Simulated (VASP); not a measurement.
# AlN (Cmc2_1) in VASP: a series of runs, part 2 of 3

VASP 6.6.1.

### Step 3. Band structure, LDA

This run uses another cell than the first one, of 10.37 Å³/atom, 1.119 times its volume.

Input file INCAR:

```
PREC = Accurate
ENCUT = 520
EDIFF = 1E-6
ISMEAR = 0
SIGMA = 0.02
LREAL = False
LASPH = True
NELM = 80
ALGO = Fast
ISIF = 2
LWAVE = False
LCHARG = False
GGA = CA
NBANDS = 26
KPAR = 2
```

Input file KPOINTS:

```
regular mesh
0
Gamma
  8 5 5
```

Input file POSCAR:

```
AlN                                     
1.0
    3.1022835425      0.0000000000      0.0000000000
    0.0000000000      5.0256993388      0.0000000000
    0.0000000000      0.0000000000      5.3233268621
  Al              N             
     4     4
Direct
     1.0000000000000000    0.0004372585644909    0.3328095106244486
     0.5000000000000000    0.0004372585644909    0.8328095106244485
     0.5000000000000000    0.5004372585644909    0.1671904893755514
     1.0000000000000000    0.5004372585644909    0.6671904893755515
     0.0000000000000000    0.6215627414355089    0.3326986325750225
     0.5000000000000000    0.6215627414355089    0.8326986325750225
     0.5000000000000000    0.1215627414355090    0.1673013674249776
     0.0000000000000000    0.1215627414355090    0.6673013674249775
```

Input file KPOINTS_OPT:

```
path GXSYGZURTZ,YT,UX,SR
20
line-mode
reciprocal
 0.0000000000  0.0000000000  0.0000000000  G
 0.5000000000  0.0000000000  0.0000000000  X

 0.5000000000  0.0000000000  0.0000000000  X
 0.5000000000  0.5000000000  0.0000000000  S

 0.5000000000  0.5000000000  0.0000000000  S
 0.0000000000  0.5000000000  0.0000000000  Y

 0.0000000000  0.5000000000  0.0000000000  Y
 0.0000000000  0.0000000000  0.0000000000  G

 0.0000000000  0.0000000000  0.0000000000  G
 0.0000000000  0.0000000000  0.5000000000  Z

 0.0000000000  0.0000000000  0.5000000000  Z
 0.5000000000  0.0000000000  0.5000000000  U

 0.5000000000  0.0000000000  0.5000000000  U
 0.5000000000  0.5000000000  0.5000000000  R

 0.5000000000  0.5000000000  0.5000000000  R
 0.0000000000  0.5000000000  0.5000000000  T

 0.0000000000  0.5000000000  0.5000000000  T
 0.0000000000  0.0000000000  0.5000000000  Z

 0.0000000000  0.5000000000  0.0000000000  Y
 0.0000000000  0.5000000000  0.5000000000  T

 0.5000000000  0.0000000000  0.5000000000  U
 0.5000000000  0.0000000000  0.0000000000  X

 0.5000000000  0.5000000000  0.0000000000  S
 0.5000000000  0.5000000000  0.5000000000  R
```

Potentials or basis: VASP PAW LDA potentials, release 64 (Al, N).

Run with:

```bash
$ cat potpaw_LDA.64/Al/POTCAR potpaw_LDA.64/N/POTCAR > POTCAR
$ mpirun -np 2 vasp_std > vasp.out
```

Run time: 2.7 min. Hardware: 2 MPI ranks of Intel Xeon Platinum 8259CL at 2.50GHz (Skylake/Cascade Lake), shared host; peak memory 0.24 GiB.

It converged, with:

```yaml
Free_energy: -65.6590 eV
Pressure: -2.5 GPa
Largest_force: 0.008 eV/Å
Band_gap_on_the_k_mesh: 4.37 eV
Band_gap_along_the_path: 4.37 eV
```

Forces in eV/Å, atoms in the order of the input:
```
Al   0.000  0.000  0.004
Al   0.000  0.000  0.004
Al   0.000  0.000 -0.004
Al   0.000  0.000 -0.004
N    0.000  0.000 -0.008
N    0.000  0.000 -0.008
N    0.000  0.000  0.008
N    0.000  0.000  0.008
```

Stress tensor (GPa, compression positive):
```
-2.16  0.00  0.00
 0.00 -5.57  0.00
 0.00  0.00  0.25
```

Levels at the corners of the path, in eV from the valence-band top:
```csv
point,band 13,band 14,band 15,band 16,band 17,band 18,band 19,band 20
Γ,-0.64,-0.11,-0.04,0.00,4.37,5.64,5.77,6.85
X,-1.74,-1.74,-1.38,-1.38,5.61,5.61,7.91,7.91
X,-1.74,-1.74,-1.38,-1.38,5.61,5.61,7.91,7.91
S,-0.96,-0.96,-0.96,-0.96,6.59,6.59,6.59,6.59
S,-0.96,-0.96,-0.96,-0.96,6.59,6.59,6.59,6.59
Y,-0.43,-0.43,-0.35,-0.35,5.23,5.23,6.62,6.62
Y,-0.43,-0.43,-0.35,-0.35,5.23,5.23,6.62,6.62
Γ,-0.64,-0.11,-0.04,0.00,4.37,5.64,5.77,6.85
Γ,-0.64,-0.11,-0.04,0.00,4.37,5.64,5.77,6.85
Z,-0.40,-0.40,-0.34,-0.34,6.23,6.23,7.60,7.60
Z,-0.40,-0.40,-0.34,-0.34,6.23,6.23,7.60,7.60
U,-1.75,-1.75,-0.56,-0.56,5.68,5.68,5.90,5.90
U,-1.75,-1.75,-0.56,-0.56,5.68,5.68,5.90,5.90
R,-1.30,-1.30,-1.30,-1.30,5.26,5.26,5.26,5.26
R,-1.30,-1.30,-1.30,-1.30,5.26,5.26,5.26,5.26
T,-0.95,-0.95,-0.95,-0.95,6.53,6.53,6.53,6.53
T,-0.95,-0.95,-0.95,-0.95,6.53,6.53,6.53,6.53
Z,-0.40,-0.40,-0.34,-0.34,6.23,6.23,7.60,7.60
Y,-0.43,-0.43,-0.35,-0.35,5.23,5.23,6.62,6.62
T,-0.95,-0.95,-0.95,-0.95,6.53,6.53,6.53,6.53
U,-1.75,-1.75,-0.56,-0.56,5.68,5.68,5.90,5.90
X,-1.74,-1.74,-1.38,-1.38,5.61,5.61,7.91,7.91
S,-0.96,-0.96,-0.96,-0.96,6.59,6.59,6.59,6.59
R,-1.30,-1.30,-1.30,-1.30,5.26,5.26,5.26,5.26
```

As with any semilocal functional, this LDA gap is likely too small.

### Step 4. Band structure, PBE

This run uses another cell than the first one, of 10.66 Å³/atom, 1.149 times its volume.

Input file INCAR:

```
  PREC = Accurate
  ENCUT = 520
  EDIFF = 1E-7
  ISMEAR = 0
  SIGMA = 0.02
  LREAL = F
  LASPH = T
  NELM = 60
  ALGO = Fast
  ISIF = 2
  LWAVE = F
  LCHARG = F
  GGA = PE
  NBANDS = 26
  KPAR = 8
```

KPOINTS is that of step 3.

Input file POSCAR:

```
AlN                                     
1.0
    3.1179847954      0.0000000000      0.0000000000
    0.0000000000      5.0511353685      0.0000000000
    0.0000000000      0.0000000000      5.4136439136
  Al              N             
     4     4
Direct
     1.0000000000000000    0.0009536424345604    0.3334650197800996
     0.5000000000000000    0.0009536424345604    0.8334650197800997
     0.5000000000000000    0.5009536424345604    0.1665349802199004
     1.0000000000000000    0.5009536424345604    0.6665349802199003
     0.0000000000000000    0.6210463575654395    0.3334915184106155
     0.5000000000000000    0.6210463575654395    0.8334915184106154
     0.5000000000000000    0.1210463575654395    0.1665084815893846
     0.0000000000000000    0.1210463575654395    0.6665084815893846
```

KPOINTS_OPT: that of step 3 with these lines changed.

```diff
@@ -1,3 +1,3 @@
 path GXSYGZURTZ,YT,UX,SR
-20
+15
 line-mode
```

Potentials or basis: VASP PAW PBE potentials, release 64 (Al, N).

Run with:

```bash
$ cat potpaw_PBE.64/Al/POTCAR potpaw_PBE.64/N/POTCAR > POTCAR
$ mpirun -np 8 vasp_std > vasp.out
```

Wall time 33 s (8 MPI ranks of Intel Xeon Platinum 8488C (Sapphire Rapids), shared host); peak memory 0.29 GiB.

Results (log left out):

```yaml
Free_energy: -59.5566 eV
Pressure: -0.4 GPa
Band_gap_on_the_k_mesh: 4.08 eV
Band_gap_along_the_path: 4.08 eV
```

Forces on the atoms (eV/Å):
```
Al   0.000  0.000 -0.001
Al   0.000  0.000 -0.001
Al   0.000  0.000  0.001
Al   0.000  0.000  0.001
N    0.000  0.000  0.002
N    0.000  0.000  0.002
N    0.000  0.000 -0.002
N    0.000  0.000 -0.002
```

Stress tensor (GPa, compression positive):
```
 0.74  0.00  0.00
 0.00 -2.09  0.00
 0.00  0.00  0.12
```

Levels at the corners of the path, in eV from the valence-band top:
```csv
point,band 14,band 15,band 16,band 17,band 18,band 19
Γ,-0.13,-0.12,0.00,4.08,5.75,5.87
X,-1.73,-1.37,-1.37,5.70,5.70,7.82
X,-1.73,-1.37,-1.37,5.70,5.70,7.82
S,-0.95,-0.95,-0.95,6.57,6.57,6.57
S,-0.95,-0.95,-0.95,6.57,6.57,6.57
Y,-0.45,-0.43,-0.43,5.27,5.27,6.38
Y,-0.45,-0.43,-0.43,5.27,5.27,6.38
Γ,-0.13,-0.12,0.00,4.08,5.75,5.87
Γ,-0.13,-0.12,0.00,4.08,5.75,5.87
Z,-0.41,-0.33,-0.33,6.10,6.10,7.60
Z,-0.41,-0.33,-0.33,6.10,6.10,7.60
U,-1.70,-0.63,-0.63,5.74,5.74,5.84
U,-1.70,-0.63,-0.63,5.74,5.74,5.84
R,-1.32,-1.32,-1.32,5.26,5.26,5.26
R,-1.32,-1.32,-1.32,5.26,5.26,5.26
T,-0.92,-0.92,-0.92,6.49,6.49,6.49
T,-0.92,-0.92,-0.92,6.49,6.49,6.49
Z,-0.41,-0.33,-0.33,6.10,6.10,7.60
Y,-0.45,-0.43,-0.43,5.27,5.27,6.38
T,-0.92,-0.92,-0.92,6.49,6.49,6.49
U,-1.70,-0.63,-0.63,5.74,5.74,5.84
X,-1.73,-1.37,-1.37,5.70,5.70,7.82
S,-0.95,-0.95,-0.95,6.57,6.57,6.57
R,-1.32,-1.32,-1.32,5.26,5.26,5.26
```

### Step 5. Band structure, PBE, non-collinear spin, zero start, spin-orbit coupling

This run uses another cell than the first one, of 10.66 Å³/atom, 1.149 times its volume.

INCAR: that of step 4 with these lines changed.

```diff
@@ -12,4 +12,8 @@
   LCHARG = F
+  MAGMOM = 0 0 0 0 0 0 0 0 0 0 0 0 0 0 0 0 0 0 0 0 0 0 0 0
+  LORBIT = 11
+  LSORBIT = T
+  GGA_COMPAT = F
   GGA = PE
-  NBANDS = 26
+  NBANDS = 50
   KPAR = 8
```

KPOINTS is that of step 4.

POSCAR is that of step 4.

KPOINTS_OPT is that of step 4.

Potentials or basis: VASP PAW PBE potentials, release 64 (Al, N).

Run with:

```bash
$ cat potpaw_PBE.64/Al/POTCAR potpaw_PBE.64/N/POTCAR > POTCAR
$ mpirun -np 8 vasp_ncl > vasp.out
```

OUTCAR:

```text
PREC = Accurate
   ENCUT = 520
   EDIFF = 1E-7
   ISMEAR = 0
   LREAL = F
   LASPH = T
   NELM = 60
   ISIF = 2
   LORBIT = 11
   LSORBIT = T
   GGA = PE

 ion  position               nearest neighbor table
   1  0.000  0.001  0.333-   7 1.90   7 1.90   8 1.90   5 1.92   3 3.10   3 3.10   3 3.10   3 3.10
                             4 3.10   4 3.10   2 3.12   2 3.12   2 3.12   2 3.12
   2  0.500  0.001  0.833-   8 1.90   8 1.90   7 1.90   6 1.92   4 3.10   4 3.10   4 3.10   4 3.10
                             3 3.10   3 3.10   1 3.12   1 3.12   1 3.12   1 3.12
   3  0.500  0.501  0.167-   5 1.90   5 1.90   6 1.90   7 1.92   1 3.10   1 3.10   1 3.10   1 3.10
                             2 3.10   2 3.10   4 3.12   4 3.12   4 3.12   4 3.12
   4  0.000  0.501  0.667-   6 1.90   6 1.90   5 1.90   8 1.92   2 3.10   2 3.10   2 3.10   2 3.10
                             1 3.10   1 3.10   3 3.12   3 3.12   3 3.12   3 3.12
   5  0.000  0.621  0.333-   3 1.90   3 1.90   4 1.90   1 1.92
   6  0.500  0.621  0.833-   4 1.90   4 1.90   3 1.90   2 1.92
   7  0.500  0.121  0.167-   1 1.90   1 1.90   2 1.90   3 1.92
   8  0.000  0.121  0.667-   2 1.90   2 1.90   1 1.90   4 1.92

  LATTYP: Found a simple orthorhombic cell.
 ALAT       =     3.1179847954
 B/A-ratio  =     1.6200000000
 C/A-ratio  =     1.7362637309

  Lattice vectors:

 A1 = (   3.1179847954,   0.0000000000,   0.0000000000)
 A2 = (   0.0000000000,   5.0511353685,   0.0000000000)
 A3 = (   0.0000000000,   0.0000000000,   5.4136439136)

Analysis of symmetry for initial positions (statically):
=====================================================================
 Subroutine PRICEL returns following result:

  LATTYP: Found a base centered orthorhombic cell.
 ALAT       =     3.1179847954
 B/A-ratio  =     1.7362637309
 C/A-ratio  =     1.6200000000
[... 12 lines left out ...]
 Subroutine GETGRP returns: Found  4 space group operations
 (whereof  2 operations were pure point group operations)
 out of a pool of  8 trial point group operations.

The static configuration has the point symmetry C_1h.
 The point group associated with its full space group is C_2v.

Analysis of symmetry for dynamics (positions and initial velocities):
=====================================================================
 Subroutine PRICEL returns following result:

  LATTYP: Found a base centered orthorhombic cell.
 ALAT       =     3.1179847954
 B/A-ratio  =     1.7362637309
 C/A-ratio  =     1.6200000000
[... 12 lines left out ...]
 Subroutine GETGRP returns: Found  4 space group operations
 (whereof  2 operations were pure point group operations)
 out of a pool of  8 trial point group operations.

The dynamic configuration has the point symmetry C_1h.
 The point group associated with its full space group is C_2v.

Analysis of structural, dynamic, and magnetic symmetry:
=====================================================================
 Subroutine PRICEL returns following result:

  LATTYP: Found a base centered orthorhombic cell.
 ALAT       =     3.1179847954
 B/A-ratio  =     1.7362637309
 C/A-ratio  =     1.6200000000
[... 1318 lines left out ...]
  Direction    XX          YY          ZZ          XY          YZ          ZX
  --------------------------------------------------------------------------------------
  -------------------------------------------------------------------------------------
  Total        0.4040513     -1.1033620      0.0732176      0.0000000      0.0000000      0.0000000
  in kB        7.5926682    -20.7336574      1.3758574      0.0000000      0.0000000      0.0000000
  external PRESSURE =      -3.9217106 kB  Pullay stress =       0.0000000 kB

 VOLUME and BASIS-vectors are now :
 -----------------------------------------------------------------------------
  energy-cutoff  :      520.00
  volume of cell :       85.26
      direct lattice vectors                 reciprocal lattice vectors
     3.117984795  0.000000000  0.000000000     0.320719973  0.000000000  0.000000000
     0.000000000  5.051135368  0.000000000     0.000000000  0.197975292  0.000000000
     0.000000000  0.000000000  5.413643914     0.000000000  0.000000000  0.184718466

 POSITION                                       TOTAL-FORCE (eV/Angst)
 -----------------------------------------------------------------------------------
      0.00000      0.00482      1.80526        -0.000000     -0.000185     -0.001085
      1.55899      0.00482      4.51208        -0.000000     -0.000185     -0.001085
      1.55899      2.53038      0.90156        -0.000000     -0.000185      0.001085
      0.00000      2.53038      3.60838        -0.000000     -0.000185      0.001085
      0.00000      3.13699      1.80540         0.000000      0.000185      0.002182
      1.55899      3.13699      4.51223        -0.000000      0.000185      0.002182
      1.55899      0.61142      0.90142         0.000000      0.000185     -0.002182
      0.00000      0.61142      3.60824         0.000000      0.000185     -0.002182
 -----------------------------------------------------------------------------------
    total drift:                                0.000000     -0.001418      0.000000

  FREE ENERGIE OF THE ION-ELECTRON SYSTEM (eV)
  ---------------------------------------------------
  free  energy   TOTEN  =       -59.5568986876 eV

  energy  without entropy=      -59.5568986876  energy(sigma->0) =      -59.55689869

 Spin-Orbit-Coupling matrix elements

 Ion:    1  E_soc:     -0.0001000
 l=   1
     0.0000000    -0.0000165    -0.0000165
    -0.0000165     0.0000000    -0.0000169
    -0.0000165    -0.0000169     0.0000000
 l=   2
     0.0000000     0.0000000     0.0000000     0.0000000     0.0000000
     0.0000000     0.0000000     0.0000000     0.0000000     0.0000000
     0.0000000     0.0000000     0.0000000     0.0000000     0.0000000
     0.0000000     0.0000000     0.0000000     0.0000000     0.0000000
     0.0000000     0.0000000     0.0000000     0.0000000     0.0000000
 l=   3
     0.0000000     0.0000000     0.0000000     0.0000000     0.0000000     0.0000000     0.0000000
     0.0000000     0.0000000     0.0000000     0.0000000     0.0000000     0.0000000     0.0000000
     0.0000000     0.0000000     0.0000000     0.0000000     0.0000000     0.0000000     0.0000000
     0.0000000     0.0000000     0.0000000     0.0000000     0.0000000     0.0000000     0.0000000
[... 129 lines left out ...]
 l=   2
     0.0000000     0.0000000     0.0000000     0.0000000     0.0000000
     0.0000000     0.0000000     0.0000000     0.0000000     0.0000000
     0.0000000     0.0000000     0.0000000     0.0000000     0.0000000
     0.0000000     0.0000000     0.0000000     0.0000000     0.0000000
     0.0000000     0.0000000     0.0000000     0.0000000     0.0000000
 l=   3
     0.0000000     0.0000000     0.0000000     0.0000000     0.0000000     0.0000000     0.0000000
     0.0000000     0.0000000     0.0000000     0.0000000     0.0000000     0.0000000     0.0000000
     0.0000000     0.0000000     0.0000000     0.0000000     0.0000000     0.0000000     0.0000000
     0.0000000     0.0000000     0.0000000     0.0000000     0.0000000     0.0000000     0.0000000
     0.0000000     0.0000000     0.0000000     0.0000000     0.0000000     0.0000000     0.0000000
     0.0000000     0.0000000     0.0000000     0.0000000     0.0000000     0.0000000     0.0000000
     0.0000000     0.0000000     0.0000000     0.0000000     0.0000000     0.0000000     0.0000000

 total charge

# of ion       s       p       d       tot
------------------------------------------
    1        0.366   0.430   0.000   0.796
    2        0.366   0.430   0.000   0.796
    3        0.366   0.430   0.000   0.796
    4        0.366   0.430   0.000   0.796
    5        1.222   2.625   0.000   3.847
    6        1.222   2.625   0.000   3.847
    7        1.222   2.625   0.000   3.847
    8        1.222   2.625   0.000   3.847
--------------------------------------------------
tot          6.350  12.221   0.000  18.572

 magnetization (x)

# of ion       s       p       d       tot
------------------------------------------
    1       -0.000   0.000   0.000   0.000
    2       -0.000   0.000   0.000   0.000
    3        0.000  -0.000   0.000  -0.000
    4        0.000  -0.000   0.000  -0.000
    5       -0.000  -0.000   0.000  -0.000
    6       -0.000  -0.000   0.000  -0.000
    7        0.000   0.000   0.000   0.000
    8        0.000   0.000   0.000   0.000
--------------------------------------------------
tot         -0.000   0.000   0.000   0.000

 magnetization (y)

# of ion       s       p       d       tot
------------------------------------------
    1       -0.000   0.000   0.000   0.000
    2       -0.000   0.000   0.000   0.000
    3        0.000  -0.000   0.000  -0.000
    4        0.000  -0.000   0.000  -0.000
    5        0.000   0.000   0.000   0.000
    6        0.000   0.000   0.000   0.000
    7        0.000  -0.000   0.000  -0.000
    8        0.000  -0.000   0.000  -0.000
--------------------------------------------------
tot         -0.000   0.000   0.000  -0.000

 magnetization (z)

# of ion       s       p       d       tot
------------------------------------------
    1       -0.000  -0.000   0.000  -0.000
    2       -0.000  -0.000   0.000  -0.000
    3       -0.000  -0.000   0.000  -0.000
    4       -0.000  -0.000   0.000  -0.000
    5        0.000   0.000   0.000   0.000
    6        0.000   0.000   0.000   0.000
    7        0.000  -0.000   0.000  -0.000
    8        0.000  -0.000   0.000  -0.000
--------------------------------------------------
tot         -0.000  -0.000   0.000  -0.000
```

Run time: 3.4 min. Hardware: 8 MPI ranks of Intel Xeon Platinum 8488C (Sapphire Rapids), shared host; peak memory 0.9 GiB.

Results:

* Free energy: -59.5569 eV
* Pressure: -0.4 GPa
* Net moment: 0.00 μB per cell
* Valence electrons inside the program's atomic spheres: Al 0.80; N 3.85

Forces on the atoms (eV/Å):
```
Al   0.000  0.000 -0.001
Al   0.000  0.000 -0.001
Al   0.000  0.000  0.001
Al   0.000  0.000  0.001
N    0.000  0.000  0.002
N    0.000  0.000  0.002
N    0.000  0.000 -0.002
N    0.000  0.000 -0.002
```

Moments on the atoms (μB; x, y, z):
```
Al  0.00 0.00 0.00
Al  0.00 0.00 0.00
Al  0.00 0.00 0.00
Al  0.00 0.00 0.00
N   0.00 0.00 0.00
N   0.00 0.00 0.00
N   0.00 0.00 0.00
N   0.00 0.00 0.00
```

(Part 2 of 3 ends here.)
